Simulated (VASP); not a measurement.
# SrP2Pb2 with PBE + D3(BJ): from relaxation to properties

What structure does SrP2Pb2 take at this level, and what are its properties? The steps: rough relaxation of the start cell, relaxing cell and atoms (PBE + D3(BJ)), single point with fields (PBE + D3(BJ)), bands along the symmetry lines (PBE + D3(BJ)), total and projected DOS (PBE + D3(BJ)), volume scan with PBE + D3(BJ) and fit for PBE + D3(BJ). The cell is invented: it takes the structure of a Materials Project entry for EuCd2P2 (space group 164 there), with some of its atoms replaced by other elements, volume scaled by an estimate. It may not be a known or stable phase. Left out of this account: at least 7 further runs (self-consistent run: it repeats an earlier run and gave the same numbers).

Program: VASP 6.6.1. Level of theory: PBE with D3(BJ); plane waves and PAW (Pb_d, Sr_sv, P); invented cell. Results are calculated unless marked as measured.

The structure was built from a prototype and need not be the compound's stable phase.

**1. Starting point**

Before any relaxation, the start is as follows. The structure is trigonal, space group P-3m1 (No. 164). Conventional cell: a = 4.586 Å, b = 4.586 Å, c = 7.537 Å, α = 90.00°, β = 90.00°, γ = 120.00°. Nearest to Pb lie 4 P at 2.78 to 2.95 Å. Nearest to Sr lie 6 P at 3.24 Å. Nearest to P lie 4 Pb at 2.78 to 2.95 Å and 3 Sr at 3.24 Å. It derives from EuCd2P2. It takes the structure of a Materials Project entry for EuCd2P2 (space group 164 there), with some of its atoms replaced by other elements, volume scaled by an estimate. Farther neighbours are not listed.

Structure file:

```xyz
5
Lattice="4.5857 0.0000 0.0000 -2.2928 3.9713 0.0000 0.0000 0.0000 7.5368" Properties=species:S:1:pos:R:3 pbc="T T T"
Pb    2.2928    1.3238    2.7252
Pb    0.0000    2.6475    4.8116
Sr    0.0000    0.0000    0.0000
P     2.2928    1.3238    5.6750
P     0.0000    2.6475    1.8618
```

**2. Rough relaxation of the start cell**

The start is only an estimate, so a cheap relaxation brings it near a minimum before any careful run. PBE, the usual starting point, adds the gradient of the density. A dispersion term adds the long-range attraction that semilocal functionals lack. D3 with Becke-Johnson damping keeps a finite attraction at short range.

Input file INCAR:

```
SYSTEM = SrP2Pb2
PREC = Normal
ENCUT = 400
EDIFF = 1E-05
NELM = 60
ISMEAR = -1
SIGMA = 0.05
LREAL = .FALSE.
ALGO = Fast
GGA = PE
IVDW = 12
NBANDS = 30
LORBIT = 11
LWAVE = .FALSE.
LCHARG = .FALSE.
KPAR = 2
IBRION = 2
NSW = 40
ISIF = 3
EDIFFG = -0.04
```

Input file POSCAR:

```
SrP2Pb2
1.0
    4.5856500000      0.0000000000      0.0000000000
   -2.2928250000      3.9712900000      0.0000000000
    0.0000000000      0.0000000000      7.5368050000
Pb Sr P
2 1 2
Direct
    0.6666666700      0.3333333300      0.3615911800
    0.3333333300      0.6666666700      0.6384088200
    0.0000000000      0.0000000000      0.0000000000
    0.6666666700      0.3333333300      0.7529723400
    0.3333333300      0.6666666700      0.2470276600
```

Input file KPOINTS:

```
Automatic mesh
0
Gamma
4 4 2
0 0 0
```

Potentials, in the order of the species: Pb_d, Sr_sv and P (PBE family, release 64).

The run is started by

```bash
$ mpirun -np 2 vasp_std
```

Log:

```text
[banner, memory and clock lines left out]
running    2 mpi-ranks, on    1 nodes
 distrk:  each k-point on    1 cores,    2 groups
 distr:  one band on    1 cores,    1 groups

 POSCAR found type information on POSCAR PbSrP
 POSCAR found :  3 types and       5 ions
 LDA part: xc-table for (Slater+PW92), standard interpolation
 POSCAR, INCAR and KPOINTS ok, starting setup
 FFT: planning ... GRIDC
 FFT: planning ... GRID_SOFT
 FFT: planning ... GRID
 WAVECAR not read
 entering main loop
       N       E                     dE             d eps       ncg     rms          rms(c)
DAV:   1     0.433786700860E+03    0.43379E+03   -0.19463E+04   480   0.139E+03
DAV:   2     0.233135208474E+02   -0.41047E+03   -0.39770E+03   486   0.386E+02
DAV:   3    -0.196772045551E+02   -0.42991E+02   -0.40768E+02   664   0.142E+02
DAV:   4    -0.215611792661E+02   -0.18840E+01   -0.18733E+01   770   0.297E+01
DAV:   5    -0.216517960290E+02   -0.90617E-01   -0.90536E-01   720   0.465E+00    0.160E+01
RMM:   6    -0.205572977859E+02    0.10945E+01   -0.22614E+00   500   0.621E+00    0.921E+00
RMM:   7    -0.206258523537E+02   -0.68555E-01   -0.14866E+00   578   0.434E+00    0.281E+00
RMM:   8    -0.206130932849E+02    0.12759E-01   -0.47694E-01   504   0.355E+00    0.797E-01
RMM:   9    -0.205783322949E+02    0.34761E-01   -0.81960E-02   554   0.240E+00    0.259E-01
RMM:  10    -0.205828635334E+02   -0.45312E-02   -0.42654E-02   714   0.826E-01    0.260E-01
RMM:  11    -0.205817013111E+02    0.11622E-02   -0.10142E-02   661   0.478E-01    0.657E-02
RMM:  12    -0.205822065783E+02   -0.50527E-03   -0.51082E-03   719   0.268E-01    0.388E-02
RMM:  13    -0.205823577555E+02   -0.15118E-03   -0.21300E-03   684   0.199E-01    0.198E-02
RMM:  14    -0.205824656046E+02   -0.10785E-03   -0.12626E-03   644   0.138E-01    0.162E-02
RMM:  15    -0.205825368602E+02   -0.71256E-04   -0.67906E-04   612   0.109E-01    0.640E-03
RMM:  16    -0.205825836310E+02   -0.46771E-04   -0.44894E-04   548   0.848E-02    0.573E-03
RMM:  17    -0.205826121359E+02   -0.28505E-04   -0.26015E-04   530   0.715E-02    0.620E-03
RMM:  18    -0.205826302821E+02   -0.18146E-04   -0.17188E-04   512   0.589E-02    0.640E-03
RMM:  19    -0.205826449687E+02   -0.14687E-04   -0.13424E-04   516   0.533E-02    0.266E-02
RMM:  20    -0.205826513877E+02   -0.64191E-05   -0.84214E-05   477   0.471E-02
   1 F= -.22348364E+02 E0= -.22338533E+02  d E =-.223484E+02
 curvature:   0.00 expect dE= 0.000E+00 dE for cont linesearch  0.000E+00
 trial: gam= 0.00000 g(F)=  0.143E+00 g(S)=  0.388E+00 ort = 0.000E+00 (trialstep = 0.100E+01)
 search vector abs. value=  0.532E+00
 bond charge predicted
       N       E                     dE             d eps       ncg     rms          rms(c)
DAV:   1    -0.250555316270E+02   -0.44729E+01   -0.15458E+02   616   0.170E+02    0.112E+01
RMM:   2    -0.216090291781E+02    0.34465E+01   -0.75907E+00   530   0.326E+01    0.487E+00
RMM:   3    -0.209183218076E+02    0.69071E+00   -0.48229E+00   520   0.215E+01    0.432E+00
RMM:   4    -0.209838256366E+02   -0.65504E-01   -0.71394E-01   623   0.587E+00    0.335E+00
RMM:   5    -0.209818920127E+02    0.19336E-02   -0.10182E-01   600   0.228E+00    0.282E+00
RMM:   6    -0.209937612574E+02   -0.11869E-01   -0.11800E-01   546   0.227E+00    0.148E+00
RMM:   7    -0.209814997943E+02    0.12261E-01   -0.31592E-02   535   0.178E+00    0.143E+00
RMM:   8    -0.209802956648E+02    0.12041E-02   -0.16770E-02   665   0.658E-01    0.706E-01
RMM:   9    -0.209815536039E+02   -0.12579E-02   -0.33511E-03   620   0.381E-01    0.658E-01
RMM:  10    -0.209810719452E+02    0.48166E-03   -0.14631E-03   675   0.282E-01    0.423E-01
RMM:  11    -0.209806006337E+02    0.47131E-03   -0.29498E-03   647   0.248E-01    0.133E-01
RMM:  12    -0.209806832201E+02   -0.82586E-04   -0.91355E-04   677   0.141E-01    0.899E-02
RMM:  13    -0.209807213317E+02   -0.38112E-04   -0.38459E-04   567   0.861E-02    0.823E-02
RMM:  14    -0.209807413522E+02   -0.20020E-04   -0.25741E-04   536   0.747E-02    0.372E-02
RMM:  15    -0.209807567552E+02   -0.15403E-04   -0.15752E-04   450   0.562E-02    0.300E-02
WARNING in EDDRMM: call to ZHEGV failed, returncode =   6  3     16
RMM:  16    -0.209807672602E+02   -0.10505E-04   -0.11547E-04   429   0.488E-02    0.157E-02
RMM:  17    -0.209807771204E+02   -0.98603E-05   -0.99734E-05   465   0.421E-02
   2 F= -.22567400E+02 E0= -.22563816E+02  d E =-.219037E+00
[... from here on, the cycles between the ionic steps are left out ...]
   3 F= -.22572425E+02 E0= -.22568517E+02  d E =-.224062E+00
   4 F= -.22624208E+02 E0= -.22619786E+02  d E =-.517826E-01
   5 F= -.22743096E+02 E0= -.22736966E+02  d E =-.170671E+00
   6 F= -.22788077E+02 E0= -.22778761E+02  d E =-.215652E+00
   7 F= -.22805357E+02 E0= -.22797427E+02  d E =-.232931E+00
   8 F= -.22852696E+02 E0= -.22845530E+02  d E =-.473391E-01
   9 F= -.23012923E+02 E0= -.23009131E+02  d E =-.207566E+00
  10 F= -.23033358E+02 E0= -.23031646E+02  d E =-.228001E+00
  11 F= -.23102566E+02 E0= -.23101659E+02  d E =-.297210E+00
  12 F= -.23178025E+02 E0= -.23177135E+02  d E =-.754586E-01
  13 F= -.23234482E+02 E0= -.23232079E+02  d E =-.131916E+00
  14 F= -.23335743E+02 E0= -.23333508E+02  d E =-.101261E+00
  15 F= -.23509689E+02 E0= -.23507444E+02  d E =-.275207E+00
  16 F= -.23295968E+02 E0= -.23295001E+02  d E =-.614861E-01
  17 F= -.23535989E+02 E0= -.23533785E+02  d E =-.301507E+00
  18 F= -.23565494E+02 E0= -.23563323E+02  d E =-.295053E-01
  19 F= -.23565904E+02 E0= -.23563736E+02  d E =-.299149E-01
  20 F= -.23565919E+02 E0= -.23563750E+02  d E =-.299297E-01
  21 F= -.23565820E+02 E0= -.23563650E+02  d E =-.298307E-01
  22 F= -.23565902E+02 E0= -.23563732E+02  d E =-.299125E-01
  23 F= -.23568879E+02 E0= -.23566708E+02  d E =-.297758E-02
  24 F= -.23574633E+02 E0= -.23572460E+02  d E =-.873160E-02
  25 F= -.23571727E+02 E0= -.23569556E+02  d E =-.582572E-02
  26 F= -.23575792E+02 E0= -.23573619E+02  d E =-.989052E-02
  27 F= -.23577541E+02 E0= -.23575374E+02  d E =-.174909E-02
  28 F= -.23581792E+02 E0= -.23579652E+02  d E =-.600030E-02
  29 F= -.23585904E+02 E0= -.23583866E+02  d E =-.101118E-01
  30 F= -.23589705E+02 E0= -.23587745E+02  d E =-.380116E-02
  31 F= -.23593475E+02 E0= -.23591830E+02  d E =-.757122E-02
  32 F= -.23593654E+02 E0= -.23591919E+02  d E =-.775051E-02
  33 F= -.23593675E+02 E0= -.23591955E+02  d E =-.777089E-02
  34 F= -.23593653E+02 E0= -.23591969E+02  d E =-.774867E-02
  35 F= -.23593692E+02 E0= -.23591982E+02  d E =-.778804E-02
 curvature:  -0.29 expect dE=-0.423E-03 dE for cont linesearch -0.136E-05
 trial: gam= 0.37182 g(F)=  0.547E-03 g(S)=  0.925E-03 ort = 0.265E-03 (trialstep = 0.904E+00)
 search vector abs. value=  0.372E-02
 bond charge predicted
       N       E                     dE             d eps       ncg     rms          rms(c)
DAV:   1    -0.218725112601E+02    0.95475E-03   -0.97732E-01   552   0.475E+00    0.159E-01
RMM:   2    -0.218744565896E+02   -0.19453E-02   -0.23850E-02   528   0.141E+00    0.119E-01
RMM:   3    -0.218754299848E+02   -0.97340E-03   -0.13259E-02   630   0.834E-01    0.556E-02
RMM:   4    -0.218754795285E+02   -0.49544E-04   -0.11361E-03   650   0.215E-01    0.359E-02
RMM:   5    -0.218754738829E+02    0.56456E-05   -0.15065E-04   530   0.891E-02    0.918E-03
RMM:   6    -0.218754755290E+02   -0.16461E-05   -0.35652E-05   336   0.478E-02
  36 F= -.23594269E+02 E0= -.23592605E+02  d E =-.577042E-03
 trial-energy change:   -0.000577  1 .order   -0.000595   -0.001419    0.000228
 step:   0.7788(harm=  0.7788)  dis= 0.00701  next Energy=   -23.594303 (dE=-0.611E-03)
 reached required accuracy - stopping structural energy minimisation
```

Wall time 4.2 min (2 MPI ranks of AMD EPYC 7R43, shared host); peak memory 0.32 GiB; 8.3 min of CPU time.

Lines that name or quote the potential files are left out of all logs, and their timing lines are given in words.

OUTCAR, selected parts (step 2):

```text
ion  position               nearest neighbor table
   1  0.667  0.333  0.362-   5 2.78   5 2.78   5 2.78   4 2.95   2 3.37   2 3.37   2 3.37   3 3.80
                             3 3.80   3 3.80
   2  0.333  0.667  0.638-   4 2.78   4 2.78   4 2.78   5 2.95   1 3.37   1 3.37   1 3.37   3 3.80
                             3 3.80   3 3.80
   3  0.000  0.000  0.000-   4 3.24   5 3.24   4 3.24   5 3.24   4 3.24   5 3.24   1 3.80   2 3.80
                             2 3.80   1 3.80   1 3.80   2 3.80
   4  0.667  0.333  0.753-   2 2.78   2 2.78   2 2.78   1 2.95   3 3.24   3 3.24   3 3.24
   5  0.333  0.667  0.247-   1 2.78   1 2.78   1 2.78   2 2.95   3 3.24   3 3.24   3 3.24

  LATTYP: Found a hexagonal cell.
 ALAT       =     4.5856500000
 C/A-ratio  =     1.6435630718

 Subroutine GETGRP returns: Found 12 space group operations
 (whereof 12 operations were pure point group operations)

The static configuration has the point symmetry D_3d.

 Found      8 irreducible k-points:

   k-points           NKPTS =      8   k-points in BZ     NKDIM =      8   number of bands    NBANDS=     30

   dimension x,y,z NGX =    24 NGY =   24 NGZ =   40
   dimension x,y,z NGXF=    48 NGYF=   48 NGZF=   80

   ENCUT  =  400.0 eV  29.40 Ry    5.42 a.u.   7.48  7.48 12.29*2*pi/ulx,y,z

   NELECT =      48.0000    total number of electrons

 k-points in reciprocal lattice and weights: Automatic mesh
   0.00000000  0.00000000  0.00000000       0.031
   0.25000000  0.00000000  0.00000000       0.188
   0.50000000  0.00000000  0.00000000       0.094
   0.25000000  0.25000000  0.00000000       0.188
   0.00000000  0.00000000  0.50000000       0.031
   0.25000000  0.00000000  0.50000000       0.188
   0.50000000  0.00000000  0.50000000       0.094
   0.25000000  0.25000000  0.50000000       0.188

 Edisp (eV)   -1.72022

 average (electrostatic) potential at core
       1 -92.3004       2 -92.3004       3 -35.7862       4 -82.9340       5 -82.9340

 E-fermi :   5.4024

 k-point     1 :       0.0000    0.0000    0.0000
  band No.  band energies     occupation
    ...
     20       3.7499      2.00000
     21       3.7499      2.00000
     22       4.3630      2.00000
     23       4.3630      2.00000
     24       5.3385      1.56442
     25       5.4669      0.43159
     26       7.3784      0.00000
     27       7.3784      0.00000
     28       7.7812      0.00000
     29       8.4446      0.00000
    ...

 k-point     2 :       0.2500    0.0000    0.0000
  band No.  band energies     occupation
    ...
     20       2.8414      2.00000
     21       3.3347      2.00000
     22       3.5648      2.00000
     23       3.5959      2.00000
     24       4.0876      2.00000
     25       6.1288      0.00000
     26       6.9104      0.00000
     27       7.6384      0.00000
     28       7.6838      0.00000
     29       8.4390      0.00000
    ...

 k-point     3 :       0.5000    0.0000    0.0000
  band No.  band energies     occupation
    ...
     20       2.0476      2.00000
     21       2.7027      2.00000
     22       2.9668      2.00000
     23       3.0620      2.00000
     24       4.1117      2.00000
     25       5.8363      0.00034
     26       6.8900      0.00000
     27       6.9962      0.00000
     28       7.3677      0.00000
     29       8.0786      0.00000
    ...

 Edisp (eV)   -1.71879

  Total       0.05233     0.05233    -0.09514     0.00000    -0.00000     0.00000
  in kB       0.59102     0.59102    -1.07456     0.00000    -0.00000     0.00000
  external pressure =        0.04 kB  Pullay stress =        0.00 kB

  energy-cutoff  :      400.00
  volume of cell :      141.85
      direct lattice vectors                 reciprocal lattice vectors
     4.148351834  0.000000000 -0.000000000     0.241059592  0.139175804  0.000000000
    -2.074175917  3.592578500  0.000000000    -0.000000000  0.278351607 -0.000000000
    -0.000000000  0.000000000  9.518003007     0.000000000  0.000000000  0.105064056

 POSITION                                       TOTAL-FORCE (eV/Angst)
 -----------------------------------------------------------------------------------
      2.07418      1.19753      3.28096         0.000000     -0.000000     -0.024896
     -0.00000      2.39505      6.23704        -0.000000      0.000000      0.024896
     -2.07418      3.59258      0.00000         0.000000     -0.000000      0.000000
      2.07418      1.19753      7.66379         0.000000     -0.000000     -0.009644
     -0.00000      2.39505      1.85422        -0.000000      0.000000      0.009644
 -----------------------------------------------------------------------------------
    total drift:                                0.000000     -0.000000      0.000000

  FREE ENERGIE OF THE ION-ELECTRON SYSTEM (eV)
  ---------------------------------------------------
  free  energy   TOTEN  =       -23.5942690228 eV

  energy  without entropy=      -23.5909404167  energy(sigma->0) =      -23.59260472

 reached required accuracy - stopping structural energy minimisation

 total charge
# of ion       s       p       d       tot
------------------------------------------
    1        1.394   0.741   9.820  11.954
    2        1.394   0.741   9.820  11.954
    3        2.015   5.769   0.254   8.039
    4        1.049   1.466   0.000   2.515
    5        1.049   1.466   0.000   2.515
--------------------------------------------------
tot          6.901  10.183  19.894  36.978

[... 3 further parts left out ...]
```

CONTCAR:

```
SrP2Pb2
   1.00000000000000
     4.1483518337158420    0.0000000000000000   -0.0000000000000000
    -2.0741759168579210    3.5925784999470243    0.0000000000000000
    -0.0000000000000001    0.0000000000000001    9.5180030071952046
  Pb              Sr              P
     2     1     2
Direct
     0.6666666699999979    0.3333333300000021    0.3447112829479694
     0.3333333300000021    0.6666666699999979    0.6552887170520307
     0.0000000000000000    1.0000000000000000    0.0000000000000000
     0.6666666699999979    0.3333333300000021    0.8051885359866271
     0.3333333300000021    0.6666666699999979    0.1948114640133724
```

The gap is read on the k-mesh alone, so it is an upper bound where the band edges lie off the mesh, and a coarse mesh can show a gap where there is none. This relaxation is a rough one on cheap settings, only to bring the start near its minimum. The run keeps the 12 symmetry operations of its start, so it cannot find a distortion of lower symmetry.

Step by step (22 of 36):

| step | energy less that of the first step (eV) | largest force (eV/Å) | pressure (GPa) | volume (Å³) |
| --- | --- | --- | --- | --- |
| 1 | 0.0000 | 1.1857 | 4.26 | 137.25 |
| 3 | -0.2241 | 0.6427 | -0.74 | 150.17 |
| 4 | -0.2758 | 0.5624 | -0.63 | 148.83 |
| 6 | -0.4397 | 0.2515 | 1.58 | 137.06 |
| 8 | -0.5043 | 0.0713 | 0.65 | 140.23 |
| 9 | -0.6646 | 0.3370 | -0.05 | 140.89 |
| 11 | -0.7542 | 0.8765 | -0.47 | 141.28 |
| 13 | -0.8861 | 1.4730 | 0.18 | 140.06 |
| 14 | -0.9874 | 1.2713 | 0.35 | 140.24 |
| 16 | -0.9476 | 1.2377 | 3.78 | 140.50 |
| 18 | -1.2171 | 0.1755 | 0.04 | 145.10 |
| 19 | -1.2175 | 0.1703 | -0.21 | 145.87 |
| 21 | -1.2175 | 0.1723 | -0.16 | 145.43 |
| 23 | -1.2205 | 0.1275 | -0.09 | 145.40 |
| 24 | -1.2263 | 0.1941 | 0.00 | 144.88 |
| 26 | -1.2274 | 0.2699 | 0.17 | 144.53 |
| 28 | -1.2334 | 0.1862 | -0.06 | 144.67 |
| 29 | -1.2375 | 0.1105 | -0.42 | 144.88 |
| 31 | -1.2451 | 0.0320 | 0.32 | 141.25 |
| 33 | -1.2453 | 0.0425 | 0.10 | 141.82 |
| 34 | -1.2453 | 0.0366 | 0.20 | 141.53 |
| 36 | -1.2459 | 0.0249 | 0.00 | 141.85 |

| cell as run | before | after | change |
| --- | --- | --- | --- |
| a (Å) | 4.586 | 4.148 | -9.5 % |
| b (Å) | 4.586 | 4.148 | -9.5 % |
| c (Å) | 7.537 | 9.518 | +26.3 % |
| volume (Å³/atom) | 27.45 | 28.37 | +3.3 % |

The atoms that moved most (Å, as changes of fractional coordinates times the final cell):

| atom | dx | dy | dz | length |
| --- | --- | --- | --- | --- |
| P5 | 0.000 | 0.000 | -0.497 | 0.497 |
| P4 | 0.000 | 0.000 | 0.497 | 0.497 |
| Pb2 | 0.000 | 0.000 | 0.161 | 0.161 |
| Pb1 | 0.000 | 0.000 | -0.161 | 0.161 |

Final coordinates:

```xyz
5
Lattice="4.1484 0.0000 0.0000 -2.0742 3.5926 0.0000 0.0000 0.0000 9.5180" Properties=species:S:1:pos:R:3 pbc="T T T"
Pb    2.0742    1.1975    3.2810
Pb    0.0000    2.3951    6.2370
Sr    0.0000    0.0000    0.0000
P     2.0742    1.1975    7.6638
P     0.0000    2.3951    1.8542
```

A gap read on the k-mesh alone can miss the band edges.

Numbers from this step:

```
electrons                              : 48
bands                                  : 30
irreducible k-points                   : 8
symmetry operations                    : 12
free energy (TOTEN)                    : -23.59 eV
energy at zero smearing                : -23.59 eV
Fermi energy                           : 5.402 eV
pressure                               : 0.003583 GPa
metallic, judged on the points sampled : no
valence top at k                       : 0, 0, 0
conduction bottom at k                 : 0, 0, 0
least direct gap at k                  : 0, 0, 0
SCF cycles over all ionic steps        : 333
gap on the k-mesh                      : 0.1284 eV
least direct gap on the k-mesh         : 0.1284 eV
```

It ends with a largest force of 0.025 eV/Å and a pressure of 0.00 GPa.

(Part 1 of 5 ends here.)

[Lines on the potential files, build, host, timing and source positions are cut from VASP's logs without a mark.]

[Logs are printed without paths, hosts, clocks, repeated set-up lines and the standing remarks that a program may print on its own settings, such as how far it seeks lower states.]

[Hosts, paths, dates, database ids (printed as entryN), source tags and the programs' standing remarks are cut or masked in the printed files.]

[In band tables of VASP the shares of atoms and orbitals are scaled to a sum of 1 inside the atoms' spheres.]
